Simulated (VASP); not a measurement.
# Co (P6_3/mmc) in VASP: further runs, part 2 of 2

VASP 6.6.1. Earlier steps stand in the parts before.

## 3. Single point, BLYP

Contents of INCAR:

```
AGGAC    = 1.0          
AGGAX    = 1.0          
ALDAC    = 0.0          
ALDAX    = 1.0          
ALGO     = Normal         # electronic algorithm
EDIFF    = 1E-6           # SCF threshold, eV
ENCUT    = 520            # plane-wave cutoff, eV
GGA      = B5             # functional
ISIF     = 2              # what is computed and relaxed
ISMEAR   = -1             # smearing method
LASPH    = True           # aspherical terms in the spheres
LCHARG   = False          # write CHGCAR
LREAL    = False          # projectors in reciprocal space
LWAVE    = False          # write WAVECAR
NBANDS   = 26             # bands
NELM     = 80             # most SCF steps
PREC     = Accurate       # precision mode
SIGMA    = 0.1            # smearing width, eV
```

Contents of KPOINTS:

```
k-points
0
Gamma
  19 19 5
```

Contents of POSCAR:

```
Co
1.0
    2.4852508150      0.0000000000      0.0000000000
   -1.2426254075      2.1522903405      0.0000000000
    0.0000000000      0.0000000000      8.0892688101
Co
4
Direct
    1.0000000000      1.0000000000      0.0000000000
    1.0000000000      1.0000000000      0.5000000000
    0.3333333333      0.6666666667      0.2500000000
    0.6666666667      0.3333333333      0.7500000000
```

Potentials or basis: VASP PAW PBE potentials, release 64 (Co).

Launch:

```console
$ cat potpaw_PBE.64/Co/POTCAR > POTCAR
$ mpirun -np 1 vasp_std > vasp.out
```

OUTCAR:

```text
EDIFF = 1E-6
   ENCUT = 520
   GGA = B5
   ISIF = 2
   ISMEAR = -1
   LASPH = True
   LREAL = False
   NELM = 80
   PREC = Accurate

 ion  position               nearest neighbor table
   1  0.000  0.000  0.000-   3 2.48   4 2.48   3 2.48   4 2.48   4 2.48   3 2.48
   2  0.000  0.000  0.500-   3 2.48   4 2.48   3 2.48   4 2.48   4 2.48   3 2.48
   3  0.333  0.667  0.250-   1 2.48   2 2.48   1 2.48   2 2.48   1 2.48   2 2.48
   4  0.667  0.333  0.750-   1 2.48   2 2.48   1 2.48   2 2.48   1 2.48   2 2.48

  LATTYP: Found a hexagonal cell.
 ALAT       =     2.4852508150
 C/A-ratio  =     3.2549104345

  Lattice vectors:

 A1 = (   2.4852508150,   0.0000000000,   0.0000000000)
 A2 = (  -1.2426254075,   2.1522903405,   0.0000000000)
 A3 = (   0.0000000000,   0.0000000000,   8.0892688101)

Analysis of symmetry for initial positions (statically):
=====================================================================
 Subroutine PRICEL returns:
 Original cell was already a primitive cell.

 Routine SETGRP: Setting up the symmetry group for a
 hexagonal supercell.

 Subroutine GETGRP returns: Found 24 space group operations
[... 164 lines left out ...]
  ext. energy  EPLUGINS =         0.00000000
  ---------------------------------------------------
  free energy    TOTEN  =       -23.55965164 eV

  energy without entropy =      -23.21695325  energy(sigma->0) =      -23.38830244

 E-fermi :  10.6410     XC(G=0): -12.8356

 val. band max:       10.6399284323   @ k =   0.2105   0.1579   0.0000
 cond. band min:      10.6411727528   @ k =   0.2105   0.2105   0.4000
 fundamental gap:      0.0012443206
 Fermi energy:        10.6409674558

 k-point     1 :       0.0000    0.0000    0.0000
  band No.  band energies     occupation
      1       2.0135      2.00000
      2       4.2704      2.00000
      3       4.2726      2.00000
      4       6.1013      2.00000
      5       8.4591      2.00000
      6       8.4691      2.00000
[... 685 lines left out ...]
     25      18.5434      0.00000
     26      20.0991      0.00000

 [... further k-points ...]
[... 5 lines left out ...]
  --------------------------------------------------------------------------------------
  -------------------------------------------------------------------------------------
  Total       -0.0567561     -0.0567561     -0.0545741     -0.0000000      0.0000000      0.0000000
  in kB       -2.1015645     -2.1015645     -2.0207712     -0.0000000      0.0000000      0.0000000
  external PRESSURE =      -2.0746334 kB  Pullay stress =       0.0000000 kB

 VOLUME and BASIS-vectors are now :
 -----------------------------------------------------------------------------
  energy-cutoff  :      520.00
  volume of cell :       43.27
      direct lattice vectors                 reciprocal lattice vectors
     2.485250815  0.000000000  0.000000000     0.402373875  0.232310665  0.000000000
    -1.242625408  2.152290341  0.000000000     0.000000000  0.464621330  0.000000000
     0.000000000  0.000000000  8.089268810     0.000000000  0.000000000  0.123620567

 POSITION                                       TOTAL-FORCE (eV/Angst)
 -----------------------------------------------------------------------------------
      0.00000      0.00000      0.00000        -0.000000      0.000000      0.000000
      0.00000      0.00000      4.04463        -0.000000      0.000000      0.000000
     -0.00000      1.43486      2.02232        -0.000000      0.000000     -0.000000
      1.24263      0.71743      6.06695         0.000000      0.000000     -0.000000
 -----------------------------------------------------------------------------------
    total drift:                                0.000000     -0.000000      0.000000

  FREE ENERGIE OF THE ION-ELECTRON SYSTEM (eV)
  ---------------------------------------------------
  free  energy   TOTEN  =       -23.5596516425 eV

  energy  without entropy=      -23.2169532470  energy(sigma->0) =      -23.38830244
```

OSZICAR:

```text
N       E                     dE             d eps       ncg     rms          rms(c)
DAV:   1     0.241656897030E+03    0.24166E+03   -0.15697E+04  6272   0.186E+03
DAV:   2    -0.142708785773E+02   -0.25593E+03   -0.24381E+03  6250   0.344E+02
DAV:   3    -0.277042459967E+02   -0.13433E+02   -0.12487E+02  6468   0.109E+02
DAV:   4    -0.279487810425E+02   -0.24454E+00   -0.24365E+00  7328   0.143E+01
DAV:   5    -0.279579562241E+02   -0.91752E-02   -0.91741E-02  8284   0.218E+00    0.187E+01
DAV:   6    -0.244869537358E+02    0.34710E+01   -0.34411E+01  6502   0.840E+01    0.745E+00
DAV:   7    -0.236557533363E+02    0.83120E+00   -0.52152E+00  6522   0.337E+01    0.362E+00
DAV:   8    -0.250470949523E+02   -0.13913E+01   -0.55966E+00  7406   0.418E+01    0.173E+01
DAV:   9    -0.235641367770E+02    0.14830E+01   -0.20432E+00  7462   0.323E+01    0.818E-01
DAV:  10    -0.235626029206E+02    0.15339E-02   -0.76413E-02  6774   0.257E+00    0.409E-01
DAV:  11    -0.235601056883E+02    0.24972E-02   -0.25896E-03  8838   0.593E-01    0.173E-01
DAV:  12    -0.235596640593E+02    0.44163E-03   -0.49808E-04  8068   0.275E-01    0.589E-02
DAV:  13    -0.235596548742E+02    0.91851E-05   -0.45153E-05  6456   0.903E-02    0.168E-02
DAV:  14    -0.235596524624E+02    0.24118E-05   -0.19076E-06  4414   0.155E-02    0.256E-03
DAV:  15    -0.235596516425E+02    0.81993E-06   -0.35475E-07  3226   0.690E-03
   1 F= -.23559652E+02 E0= -.23388302E+02  d E =-.342698E+00
```

Run time: 1.8 min. Hardware: 1 thread of Intel Xeon 6975P-C, shared host; peak memory 0.22 GiB.

What came out:

```
Free energy            : -23.5597 eV
Pressure               : -0.2 GPa
Band gap on the k mesh : zero (band 18 reaches 11.04 eV, above the bottom of band 19 at 10.03 eV)
```

Levels at points of the mesh, in eV from the Fermi level:
```csv
k point,band 14,band 15,band 16,band 17,band 18,band 19,band 20,band 21
"(0.00, 0.00, 0.00)",-1.51,-1.51,-0.81,-0.81,-0.45,-0.45,-0.19,-0.19
```

Caveat: the PAW data sets were made with another functional, which shifts forces and pressure a little; the run has no spin polarisation. Spin polarisation is off, so any magnetic state and its effect on volume and gap are missing.

## 4. Relaxation of cell and atoms, BLYP

This run uses another cell than the first one, of 11.07 Å³/atom, 1.024 times its volume.

Contents of INCAR:

```
PREC = Accurate
ENCUT = 600
EDIFF = 1E-6
ISMEAR = -1
SIGMA = 0.1
LREAL = F
LASPH = T
NELM = 100
ALGO = Normal
ISIF = 3
LWAVE = F
LCHARG = F
GGA = B5
ALDAX = 1.0
AGGAX = 1.0
AGGAC = 1.0
ALDAC = 0.0
IBRION = 2
NSW = 80
EDIFFG = -0.01
```

Contents of KPOINTS:

```
regular mesh
0
Gamma
  14 14 4
```

Contents of POSCAR:

```
Co
1.0
    2.5018845205      0.0000000000      0.0000000000
   -1.2509422603      2.1666955521      0.0000000000
    0.0000000000      0.0000000000      8.1711548441
Co
4
Direct
    0.0000000000      0.0000000000      0.0000000000
    0.0000000000      0.0000000000      0.5000000000
    0.3333333333      0.6666666667      0.2500000000
    0.6666666667      0.3333333333      0.7500000000
```

Launch:

```console
$ cat potpaw_PBE.64/Co/POTCAR > POTCAR
$ mpirun -np 1 vasp_std > vasp.out
```

Run time: 5.5 min. Hardware: 1 thread of Intel Xeon 6975P-C, shared host; peak memory 0.22 GiB.

It converged, with:

- Free energy: -23.5579 eV
- Relaxed volume: 10.80 Å³/atom
- Relaxed cell: a = 2.484 Å, b = 2.484 Å, c = 8.085 Å, α = 90.00°, β = 90.00°, γ = 120.00°
- Space group after relaxing (to 0.05 Å): P6_3/mmc (No. 194)
- Energy gained by relaxing: 4.4 meV/atom
- Ionic steps: 5
- Pressure after relaxing: 0.1 GPa

Stress tensor (GPa, compression positive):
```
0.11 0.00 0.00
0.00 0.11 0.00
0.00 0.00 0.00
```

Step by step:
```tsv
step	energy change (eV)	largest force (eV/Å)	pressure (GPa)	volume (Å³)
1	0.0000	0.0000	-5.07	44.29
2	0.0031	0.0000	6.09	42.09
3	-0.0177	0.0000	-0.05	43.21
4	-0.0177	0.0000	0.07	43.19
5	-0.0178	0.0000	0.08	43.20
```

Final structure:
```cif
data_structure
_symmetry_space_group_name_H-M 'P 1'
_symmetry_Int_Tables_number 1
_cell_length_a 2.4838
_cell_length_b 2.4838
_cell_length_c 8.0853
_cell_angle_alpha 90.000
_cell_angle_beta 90.000
_cell_angle_gamma 120.000
_cell_volume 43.20
loop_
_atom_site_label
_atom_site_type_symbol
_atom_site_fract_x
_atom_site_fract_y
_atom_site_fract_z
_atom_site_occupancy
Co1 Co 0.00000 0.00000 0.00000 1
Co2 Co 0.00000 0.00000 0.50000 1
Co3 Co 0.33333 0.66667 0.25000 1
Co4 Co 0.66667 0.33333 0.75000 1
```

Levels at points of the mesh, in eV from the Fermi level:
```tsv
k point	band 14	band 15	band 16	band 17	band 18	band 19	band 20	band 21	band 22
(0.00, 0.00, 0.00)	-1.51	-1.51	-0.81	-0.81	-0.45	-0.45	-0.19	-0.19	0.20
(0.50, 0.00, 0.00)	0.28	0.30	0.34	0.36	0.45	0.46	0.48	0.75	1.82
(0.00, 0.00, 0.50)	-1.66	-1.34	-1.34	-0.63	-0.63	-0.63	-0.63	0.06	0.06
(0.50, 0.00, 0.50)	-0.73	-0.05	-0.05	0.32	0.32	0.44	0.44	1.95	1.95
```

Caveat: the bands computed are all filled at some k points, so no gap is given; the PAW data sets were made with another functional, which shifts forces and pressure a little; the run has no spin polarisation.

## 5. Single point, BLYP, collinear spin, ferromagnetic start (volume scaled by 0.96)

Contents of INCAR:

```
SYSTEM = Co
PREC     = Accurate       ! precision mode
ENCUT    = 520            ! plane-wave cutoff, eV
EDIFF    = 1E-6           ! SCF threshold, eV
ISMEAR   = -1             ! smearing method
SIGMA    = 0.05           ! smearing width, eV
LREAL    = .FALSE.        ! projectors in reciprocal space
LASPH    = .TRUE.         ! aspherical terms in the spheres
NELM     = 150            ! most SCF steps
ALGO     = Normal         ! electronic algorithm
ISIF     = 2              ! what is computed and relaxed
LWAVE    = .FALSE.        ! write WAVECAR
LCHARG   = .FALSE.        ! write CHGCAR
ISPIN    = 2              ! spin polarisation
MAGMOM   = 1.703 1.703 1.72 1.72 ! initial moments
LORBIT   = 11             ! projections on sites
LMAXMIX  = 4              ! l up to which the mixer works
GGA      = B5             ! functional
ALDAX    = 1.0          
AGGAX    = 1.0          
AGGAC    = 1.0          
ALDAC    = 0.0          
NBANDS   = 30             ! bands
```

Contents of KPOINTS:

```
regular mesh
0
G
  16 16 5
  0 0 0
```

Contents of POSCAR:

```
Co
1.0
    2.4993629816      0.0000000000      0.0000000000
   -1.2496814908      2.1645118353      0.0000000000
    0.0000000000      0.0000000000      8.0828717081
Co
4
Direct
    0.0000000000      0.0000000000      0.0000000000
    1.0000000000      1.0000000000      0.5000000000
    0.3333333333      0.6666666667      0.2500000000
    0.6666666667      0.3333333333      0.7500000000
```

Launch:

```console
$ cat potpaw_PBE.64/Co/POTCAR > POTCAR
$ mpirun -np 1 vasp_std > vasp.out
```

Wall time 6.4 min (1 thread of Oxide Virtual Turin-like, shared host); peak memory 0.25 GiB.

The run converged. Its results:

```yaml
Free_energy: -24.2060 eV
Pressure: 7.6 GPa
Net_moment: 6.35 μB per cell
Site_moments: Co +1.59, +1.61 μB
Valence_electrons_inside_the_program's_atomic_spheres: Co 8.29, 8.28
```

Stress tensor (GPa, compression positive):
```
7.27 0.00 0.00
0.00 7.27 0.00
0.00 0.00 8.26
```

Levels at points of the mesh, in eV from the Fermi level:
Spin up:
```
           k point  band 19  band 20  band 21  band 22  band 23  band 24
(0.00, 0.00, 0.00)    -1.47    -1.15    -1.15    -0.75    -0.75     0.09
(0.50, 0.00, 0.00)    -0.52    -0.49     0.45     1.55     2.52     3.13
```
Spin down:
```
           k point  band 11  band 12  band 13  band 14  band 15  band 16  band 17  band 18
(0.00, 0.00, 0.00)    -1.08    -0.87    -0.87    -0.82    -0.82     0.00     0.00     0.10
(0.50, 0.00, 0.00)    -0.76    -0.15    -0.11     0.70     1.09     1.14     1.15     1.17
```

Caveat: the cell differs from its parent crystal (volume scaled by 0.96); the PAW data sets were made with another functional, which shifts forces and pressure a little.

## 6. Summary

```tsv
task	spin	cell	k mesh	cutoff (eV)	smearing	gap on the mesh (eV)	pressure (GPa)
single point	off	a = 2.485, b = 2.485, c = 8.089 Å, angles 90.0, 90.0, 120.0°, 4 atoms	14 × 14 × 4	520	fermi-dirac 0.1 eV	none	-0.3
single point	off	a = 2.485, b = 2.485, c = 8.089 Å, angles 90.0, 90.0, 120.0°, 4 atoms	19 × 19 × 5	520	fermi-dirac 0.1 eV	none	-0.2
relaxation of cell and atoms	off	relaxed from a = 2.502, b = 2.502, c = 8.171 Å, angles 90.0, 90.0, 120.0°, 4 atoms	14 × 14 × 4	600	fermi-dirac 0.1 eV	-	0.1
single point	collinear, ferromagnetic start	a = 2.499, b = 2.499, c = 8.083 Å, angles 90.0, 90.0, 120.0°, 4 atoms	16 × 16 × 5	520	fermi-dirac 0.05 eV	none	7.6
```

Alike in all rows: level BLYP; potentials or basis VASP PAW PBE potentials, release 64 (Co).

Caveats: the PAW data sets were made with another functional, which shifts forces and pressure a little; the bands computed are all filled at some k points, so no gap is given (some runs).

Total energies depend on the potentials used, so only differences within one code and one set of settings carry meaning.

A closer look at the VASP input:

The output of one of the VASP runs behind these results (Co, BLYP, 14×14×4 mesh) holds a warning:

```
Your highest band is occupied at some k-points! Unless you are
performing a calculation for an insulator or semiconductor, without
unoccupied bands, you have included TOO FEW BANDS!! Please increase
the parameter NBANDS in file INCAR to ensure that the highest band
is unoccupied at all k-points. It is always recommended to include
a few unoccupied bands to accelerate the convergence of
molecular-dynamics runs (even for insulators or semiconductors),
since the presence of unoccupied bands improves wavefunction
prediction and helps to suppress 'band-crossings'.
```

With 22 bands the highest one wasn't always empty. A run without an empty band can't tell whether further states should be occupied, and if they should, its results are off.

So the calculation was run again with this line in the INCAR, all else as before:

```
NBANDS = 31
```

The warning no longer appears.

|  | first run | second run |
| --- | --- | --- |
| energy per atom, σ → 0 (eV) | -5.8468 | -5.8466 |
| relaxed volume per atom (Å³) | 10.80 | 10.80 |
| relaxed length of the first cell vector (Å) | 2.484 | 2.484 |
| relaxed length of the third cell vector (Å) | 8.085 | 8.086 |

Here the values hardly move, which could only be known by checking.

Both runs used VASP 6.6.1, the later one in a build with local bug fixes. The second took 225 s on one core of an Intel Xeon 6975P-C, on a shared host.
